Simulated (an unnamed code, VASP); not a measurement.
# Cross-check of Pt between VASP and the unnamed code

Wanted: the spread between two codes on one cell, functional and k mesh. The cell is taken from a series of runs on this material, whose earlier steps may have relaxed, scaled, displaced or heated it; both programs get it as it stands.

Calculated with the unnamed code; plane waves, with VASP 6.6.1 beside it; PBEsol.

### Step 1. Set-up

The cell holds 6 atoms: 6 Pt. Its edges and angles: a = 3.762 Å, b = 3.762 Å, c = 31.640 Å, α = 90.0°, β = 90.0°, γ = 90.0°. It derives from Pt. Vacuum lies along c.

As a file:

```xyz
6
Lattice="0.0000 -3.7619 0.0000 -3.7619 0.0000 0.0000 0.0000 0.0000 -31.6400" Properties=species:S:1:pos:R:3
Pt    0.0000    0.0000  -25.1979
Pt   -1.8810   -1.8810  -25.1992
Pt   -1.8810    0.0000  -23.1800
Pt    0.0000   -1.8810  -23.1800
Pt    0.0000    0.0000  -21.1620
Pt   -1.8810   -1.8810  -21.1608
```

### Step 2. VASP: zone-centre phonons, PBEsol

Second derivatives magnify differences that forces hide, and they need a tight electronic threshold.

Lines of VASP's logs that name or quote its potential files are left out.

INCAR reads:

```
SYSTEM = Pt
PREC = Accurate
ENCUT = 500
EDIFF = 1E-08
NELM = 120
ISMEAR = 1
SIGMA = 0.2
LREAL = .FALSE.
ALGO = Normal
GGA = PS
NBANDS = 37
LASPH = .TRUE.
LORBIT = 11
LWAVE = .FALSE.
LCHARG = .FALSE.
ISIF = 2
LDIPOL = .TRUE.
IDIPOL = 3
DIPOL = 0.5 0.5 0.733
LVHAR = .TRUE.
IBRION = 8
GGA_COMPAT = .FALSE.
NELMDL = -8
KPAR = 2
```

POSCAR reads:

```
Pt
1.0
    0.0000000000     -3.7619273613      0.0000000000
   -3.7619273613      0.0000000000      0.0000000000
    0.0000000000      0.0000000000    -31.6399835200
Pt
6
Direct
    0.0000000000      0.0000000000      0.7963949260
    0.5000000000      0.5000000000      0.7964344617
    0.0000000000      0.5000000000      0.7326168013
    0.5000000000      0.0000000000      0.7326168013
    0.0000000000      0.0000000000      0.6688386766
    0.5000000000      0.5000000000      0.6687991409
```

KPOINTS reads:

```
Automatic mesh
0
Gamma
10 10 1
0 0 0
```

PAW data sets: Pt (PBE family, release 64).

Run with:

```console
$ mpirun -np 2 vasp_std
```

Numbers of over 12 decimals in the logs are rounded to 6 here.

The program printed:

```text
[banner, memory and clock lines left out]
running    2 mpi-ranks, on    1 nodes
 distrk:  each k-point on    1 cores,    2 groups
 distr:  one band on    1 cores,    1 groups

 POSCAR found type information on POSCAR Pt
 POSCAR found :  1 types and       6 ions
|                                                                             |
|               ----> ADVICE to this user running VASP <----                  |
|                                                                             |
|     You enforced a specific xc type in the INCAR file but a different       |
|     [... a line on the potential file left out ...]
|     I HOPE YOU KNOW WHAT YOU ARE DOING!                                     |
|                                                                             |

 LDA part: xc-table for (Slater+PW92), standard interpolation
 POSCAR, INCAR and KPOINTS ok, starting setup
 FFT: planning ... GRIDC
 FFT: planning ... GRID_SOFT
 FFT: planning ... GRID
 WAVECAR not read
 entering main loop
       N       E                     dE             d eps       ncg     rms          rms(c)
DAV:   1     0.441242205076E+03    0.44124E+03   -0.22465E+04  1554   0.123E+03
DAV:   2    -0.178501744534E+01   -0.44303E+03   -0.41682E+03  2180   0.241E+02
DAV:   3    -0.392016110408E+02   -0.37417E+02   -0.35574E+02  1878   0.725E+01
DAV:   4    -0.404600733976E+02   -0.12585E+01   -0.11854E+01  2007   0.127E+01
DAV:   5    -0.404968974916E+02   -0.36824E-01   -0.36687E-01  1945   0.213E+00
DAV:   6    -0.404981590702E+02   -0.12616E-02   -0.12611E-02  2173   0.370E-01
DAV:   7    -0.404981877078E+02   -0.28638E-04   -0.28636E-04  1984   0.547E-02
DAV:   8    -0.404981892197E+02   -0.15119E-05   -0.15119E-05  2221   0.103E-02    0.294E+01
DAV:   9    -0.383931001306E+02    0.21051E+01   -0.87695E+00  1625   0.177E+01    0.187E+01
DAV:  10    -0.419823709994E+02   -0.35893E+01   -0.18158E+01  1674   0.340E+01    0.175E+01
DAV:  11    -0.381130125711E+02    0.38694E+01   -0.29122E+01  1621   0.303E+01    0.511E+00
DAV:  12    -0.378425486575E+02    0.27046E+00   -0.92363E-01  1679   0.734E+00    0.110E+00
DAV:  13    -0.378212276815E+02    0.21321E-01   -0.88684E-02  1854   0.198E+00    0.845E-01
DAV:  14    -0.378213488496E+02   -0.12117E-03   -0.90993E-03  1908   0.604E-01    0.651E-01
[...]
DAV:  27    -0.378198180051E+02   -0.71257E-06   -0.21702E-08  1198   0.378E-04    0.124E-04
DAV:  28    -0.378198182431E+02   -0.23804E-06   -0.30190E-09  1056   0.208E-04    0.734E-05
DAV:  29    -0.378198184172E+02   -0.17414E-06   -0.15152E-09  1016   0.125E-04    0.619E-05
DAV:  30    -0.378198184832E+02   -0.65938E-07   -0.12319E-09  1026   0.102E-04    0.219E-05
DAV:  31    -0.378198185257E+02   -0.42503E-07   -0.33757E-10  1000   0.528E-05    0.169E-05
DAV:  32    -0.378198185502E+02   -0.24535E-07   -0.21279E-10  1000   0.371E-05    0.698E-06
DAV:  33    -0.378198185651E+02   -0.14877E-07   -0.11045E-10  1000   0.341E-05    0.412E-06
DAV:  34    -0.378198185706E+02   -0.55261E-08   -0.27966E-11   977   0.219E-05
   1 F= -.37819819E+02 E0= -.37818629E+02  d E =-.356805E-02
 Linear response reoptimize wavefunctions to high precision
DAV:   1    -0.378198185741E+02   -0.35207E-08    0.90504E-12   982   0.145E-05
DAV:   2    -0.378198185741E+02    0.21828E-10    0.10312E-11   932   0.746E-06
 Linear response DOF=           7
 Linear response progress:
  Degree of freedom:   1/  7
       N       E                     dE             d eps       ncg     rms          rms(c)
RMM:   1    -0.259092223426E+00   -0.25909E+00   -0.28111E-01  4330   0.254E+00
RMM:   2    -0.250163012113E+00    0.89292E-02   -0.52040E-03  4013   0.348E-01    0.137E-01
RMM:   3    -0.250065719275E+00    0.97293E-04   -0.24371E-04  4067   0.758E-02    0.797E-02
[...]
N       E                     dE             d eps       ncg     rms          rms(c)
RMM:   1    -0.259068571316E+00   -0.25907E+00   -0.28087E-01  4328   0.254E+00
RMM:   2    -0.250165343514E+00    0.89032E-02   -0.52053E-03  4010   0.348E-01    0.137E-01
RMM:   3    -0.250068763339E+00    0.96580E-04   -0.24276E-04  4065   0.758E-02    0.797E-02
RMM:   4    -0.250214945101E+00   -0.14618E-03   -0.33633E-04  4109   0.811E-02    0.694E-02
RMM:   5    -0.250251940314E+00   -0.36995E-04   -0.11014E-04  4123   0.412E-02    0.598E-02
RMM:   6    -0.250210276416E+00    0.41664E-04   -0.22253E-05  4119   0.184E-02    0.170E-02
RMM:   7    -0.250192782788E+00    0.17494E-04   -0.83046E-06  4050   0.127E-02    0.345E-03
RMM:   8    -0.250184578467E+00    0.82043E-05   -0.77715E-07  4154   0.320E-03    0.203E-03
RMM:   9    -0.250181442821E+00    0.31356E-05    0.79995E-09  4165   0.167E-03    0.896E-04
RMM:  10    -0.250176019962E+00    0.54229E-05    0.61024E-08  4241   0.684E-04    0.647E-04
RMM:  11    -0.250174644252E+00    0.13757E-05   -0.24815E-08  4267   0.351E-04    0.317E-04
RMM:  12    -0.250173310141E+00    0.13341E-05   -0.12305E-07  4361   0.191E-04    0.173E-04
RMM:  13    -0.250173078766E+00    0.23138E-06   -0.18064E-07  4469   0.107E-04    0.529E-05
RMM:  14    -0.250173054086E+00    0.24680E-07   -0.10437E-07  4550   0.746E-05    0.153E-05
RMM:  15    -0.250173095584E+00   -0.41499E-07   -0.10507E-07  4704   0.547E-05    0.617E-06
[...]
RMM:  11    -0.276467666579E+00   -0.14790E-04    0.14181E-06  2479   0.421E-03    0.698E-03
RMM:  12    -0.276492858253E+00   -0.25192E-04   -0.12060E-06  2483   0.359E-03    0.363E-03
RMM:  13    -0.276527007478E+00   -0.34149E-04   -0.53507E-07  2543   0.283E-03    0.177E-03
RMM:  14    -0.276551977609E+00   -0.24970E-04   -0.16091E-06  2595   0.210E-03    0.112E-03
[...]
RMM:  19    -0.276562778757E+00    0.81351E-06    0.37539E-08  2723   0.277E-04    0.768E-05
RMM:  20    -0.276562014832E+00    0.76392E-06   -0.10222E-07  2728   0.214E-04    0.611E-05
RMM:  21    -0.276561540797E+00    0.47404E-06    0.18147E-07  2693   0.142E-04    0.357E-05
RMM:  22    -0.276561205644E+00    0.33515E-06    0.11067E-07  2719   0.135E-04    0.121E-05
RMM:  23    -0.276561083973E+00    0.12167E-06    0.84530E-08  2686   0.111E-04    0.611E-06
RMM:  24    -0.276561041646E+00    0.42328E-07    0.65089E-08  2525   0.984E-05    0.309E-06
RMM:  25    -0.276561020833E+00    0.20813E-07    0.51324E-08  2540   0.978E-05    0.291E-06
RMM:  26    -0.276561020410E+00    0.42306E-09    0.73917E-08  2494   0.894E-05    0.372E-06
 first order change of Fermi-energy   0.78865E-02
 force on displaced ion       2 direction 3 :  -0.000  -0.000  -5.653
 Linear response progress:
  Degree of freedom:   5/  7
       N       E                     dE             d eps       ncg     rms          rms(c)
RMM:   1    -0.261384917885E+00   -0.26138E+00   -0.27707E-01  4847   0.247E+00
RMM:   2    -0.250289642258E+00    0.11095E-01   -0.58248E-03  4010   0.342E-01    0.158E-01
RMM:   3    -0.250023819672E+00    0.26582E-03   -0.47618E-04  3959   0.921E-02    0.893E-02
RMM:   4    -0.250193163703E+00   -0.16934E-03   -0.51209E-04  4175   0.900E-02    0.333E-02
RMM:   5    -0.250201160621E+00   -0.79969E-05   -0.48555E-05  4100   0.285E-02    0.221E-02
RMM:   6    -0.250183777368E+00    0.17383E-04   -0.20408E-05  4004   0.197E-02    0.356E-03
RMM:   7    -0.250174473104E+00    0.93043E-05   -0.29185E-06  4108   0.540E-03    0.228E-03
RMM:   8    -0.250170034081E+00    0.44390E-05    0.83287E-07  4170   0.196E-03    0.103E-03
RMM:   9    -0.250161407655E+00    0.86264E-05   -0.17715E-07  4194   0.720E-04    0.307E-04
RMM:  10    -0.250157080938E+00    0.43267E-05    0.17439E-07  4185   0.397E-04    0.113E-04
RMM:  11    -0.250156968902E+00    0.11204E-06    0.21721E-07  4268   0.148E-04    0.814E-05
RMM:  12    -0.250157013810E+00   -0.44908E-07   -0.14631E-07  4382   0.858E-05    0.193E-05
RMM:  13    -0.250156983749E+00    0.30061E-07   -0.85558E-08  4530   0.493E-05    0.465E-06
RMM:  14    -0.250156976167E+00    0.75811E-08   -0.68355E-08  4610   0.338E-05    0.410E-06
 first order change of Fermi-energy  -0.73365E-02
 force on displaced ion       3 direction 1 : -16.943   0.000   0.000
 Linear response progress:
  Degree of freedom:   6/  7
       N       E                     dE             d eps       ncg     rms          rms(c)
RMM:   1    -0.261401750893E+00   -0.26140E+00   -0.27714E-01  4838   0.247E+00
RMM:   2    -0.250305442484E+00    0.11096E-01   -0.58465E-03  4010   0.342E-01    0.158E-01
RMM:   3    -0.250038575759E+00    0.26687E-03   -0.47480E-04  3957   0.921E-02    0.890E-02
RMM:   4    -0.250208722493E+00   -0.17015E-03   -0.51081E-04  4161   0.896E-02    0.224E-02
RMM:   5    -0.250215891909E+00   -0.71694E-05   -0.49425E-05  4077   0.304E-02    0.245E-02
RMM:   6    -0.250201458127E+00    0.14434E-04   -0.15563E-05  4080   0.184E-02    0.375E-03
RMM:   7    -0.250190246557E+00    0.11212E-04   -0.14195E-06  4077   0.489E-03    0.145E-03
RMM:   8    -0.250183647006E+00    0.65996E-05   -0.15663E-07  4181   0.154E-03    0.126E-03
RMM:   9    -0.250176909740E+00    0.67373E-05    0.92307E-09  4185   0.779E-04    0.327E-04
RMM:  10    -0.250172433093E+00    0.44766E-05   -0.18263E-07  4165   0.393E-04    0.821E-05
RMM:  11    -0.250172237773E+00    0.19532E-06    0.45854E-08  4303   0.142E-04    0.438E-05
RMM:  12    -0.250172230151E+00    0.76216E-08    0.28957E-08  4436   0.733E-05    0.281E-05
 first order change of Fermi-energy  -0.10305E-02
 force on displaced ion       3 direction 2 :   0.000 -16.912   0.000
 Linear response progress:
  Degree of freedom:   7/  7
       N       E                     dE             d eps       ncg     rms          rms(c)
RMM:   1    -0.305557929991E+00   -0.30556E+00    0.61854E-01  7132   0.388E+00
RMM:   2    -0.353872034669E+00   -0.48314E-01   -0.27457E-02  4123   0.780E-01    0.205E+00
RMM:   3    -0.370404245879E+01   -0.33502E+01   -0.18038E+00  5957   0.435E+00    0.164E+01
RMM:   4    -0.330163817778E+00    0.33739E+01   -0.12135E+00  6436   0.354E+00    0.168E+00
RMM:   5    -0.272368311673E+00    0.57796E-01   -0.25148E-02  4242   0.581E-01    0.424E-01
RMM:   6    -0.271025412315E+00    0.13429E-02   -0.18967E-03  4214   0.139E-01    0.754E-02
RMM:   7    -0.271061202488E+00   -0.35790E-04   -0.13322E-04  4265   0.337E-02    0.215E-02
RMM:   8    -0.271126582071E+00   -0.65380E-04   -0.17922E-05  4216   0.164E-02    0.176E-02
RMM:   9    -0.271134360703E+00   -0.77786E-05    0.32847E-07  4219   0.925E-03    0.125E-02
RMM:  10    -0.271144756751E+00   -0.10396E-04   -0.29626E-06  4321   0.511E-03    0.512E-03
RMM:  11    -0.271153943675E+00   -0.91869E-05   -0.28717E-06  4271   0.314E-03    0.294E-03
RMM:  12    -0.271178069613E+00   -0.24126E-04   -0.33992E-06  4379   0.290E-03    0.257E-03
RMM:  13    -0.271198115423E+00   -0.20046E-04   -0.46384E-06  4463   0.208E-03    0.720E-04
RMM:  14    -0.271206071996E+00   -0.79566E-05   -0.22004E-06  4466   0.120E-03    0.502E-04
[...]
RMM:  19    -0.271209468580E+00    0.63524E-06   -0.13105E-07  4576   0.166E-04    0.103E-04
RMM:  20    -0.271208973937E+00    0.49464E-06   -0.11712E-07  4626   0.130E-04    0.718E-05
RMM:  21    -0.271208365658E+00    0.60828E-06   -0.42377E-08  4706   0.133E-04    0.569E-05
RMM:  22    -0.271208036060E+00    0.32960E-06   -0.30934E-08  4518   0.768E-05    0.337E-05
RMM:  23    -0.271207777172E+00    0.25889E-06   -0.21081E-08  4555   0.764E-05    0.887E-06
RMM:  24    -0.271207691957E+00    0.85214E-07   -0.64751E-09  4424   0.500E-05    0.221E-06
RMM:  25    -0.271207666623E+00    0.25334E-07    0.15183E-08  4148   0.414E-05    0.117E-06
RMM:  26    -0.271207664044E+00    0.25787E-08    0.11643E-08  4046   0.351E-05    0.114E-06
 first order change of Fermi-energy  -0.13524E+00
 force on displaced ion       3 direction 3 :   0.000   0.000 -12.175
 Linear response finished
```

### Rerun: the dipole correction in a response run

The input of VASP's phonon run in step 2 combines linear response (IBRION = 8) with the dipole correction (LDIPOL). VASP doesn't warn of that, but in this version the combination can spoil the modes that move atoms along the normal.

The rerun leaves the dipole correction out. Changes to INCAR:

```diff
-LDIPOL = .TRUE.
-IDIPOL = 3
-DIPOL = 0.5 0.5 0.733
-LVHAR = .TRUE.
```

VASP rounds the bands to 40 for these ranks. Before and after:

| run | LDIPOL |
| --- | --- |
| first run | on |
| rerun | off |
| finite displacements | on |

The modes in cm⁻¹, with imaginary ones negative and each column sorted, so that a row need not be the same vibration throughout:

| no. | first run | rerun | finite displacements |
| --- | --- | --- | --- |
| 1 | -8.0 | 0.0 | 0.0 |
| 2 | 0.0 | 0.0 | 0.0 |
| 3 | 0.0 | 0.0 | 0.0 |
| 4 | 30.4 | 30.3 | 19.2 |
| 5 | 50.5 | 50.5 | 50.6 |
| 6 | 50.5 | 50.5 | 50.6 |
| 7 | 87.9 | 87.9 | 88.1 |
| 8 | 107.4 | 106.9 | 106.9 |
| 9 | 109.9 | 109.9 | 110.0 |
| 10 | 109.9 | 109.9 | 110.0 |
| 11 | 122.8 | 122.8 | 123.0 |
| 12 | 150.3 | 150.3 | 148.5 |
| 13 | 150.3 | 150.3 | 148.5 |
| 14 | 154.4 | 154.3 | 154.4 |
| 15 | 154.4 | 154.3 | 154.4 |
| 16 | 174.1 | 174.0 | 174.0 |
| 17 | 201.5 | 201.5 | 201.4 |
| 18 | 201.5 | 201.5 | 201.4 |

Finite displacements (IBRION = 6) are an independent check, and do work with the dipole correction. Row by row, the rerun and that check differ most at no. 4 (30.3 against 19.2 cm⁻¹). Where the two methods differ, the frequency stays in doubt. The first run was on 2 MPI ranks of AMD EPYC 7R13 (Zen 3), shared host. The new runs used another build of VASP 6.6.1, on 16 MPI ranks of AMD EPYC (Zen 3) in a virtual machine, shared host.

Row by row, the first run and the rerun differ most at no. 1 (-8.0 against 0.0 cm⁻¹). These values supersede the first ones. Other numbers and conclusions above still rest on the first settings, and may be off too.

(Part 1 of 3 ends here.)

[Lines on the potential files, build, host, timing and source positions are cut from VASP's logs without a mark.]

[Logs are printed without paths, hosts, clocks, repeated set-up lines and the standing remarks that a program may print on its own settings, such as how far it seeks lower states.]

[Hosts, paths, dates, database ids (printed as entryN), source tags and the programs' standing remarks are cut or masked in the printed files.]

[VASP runs that did not converge can be left out without a line of their own.]
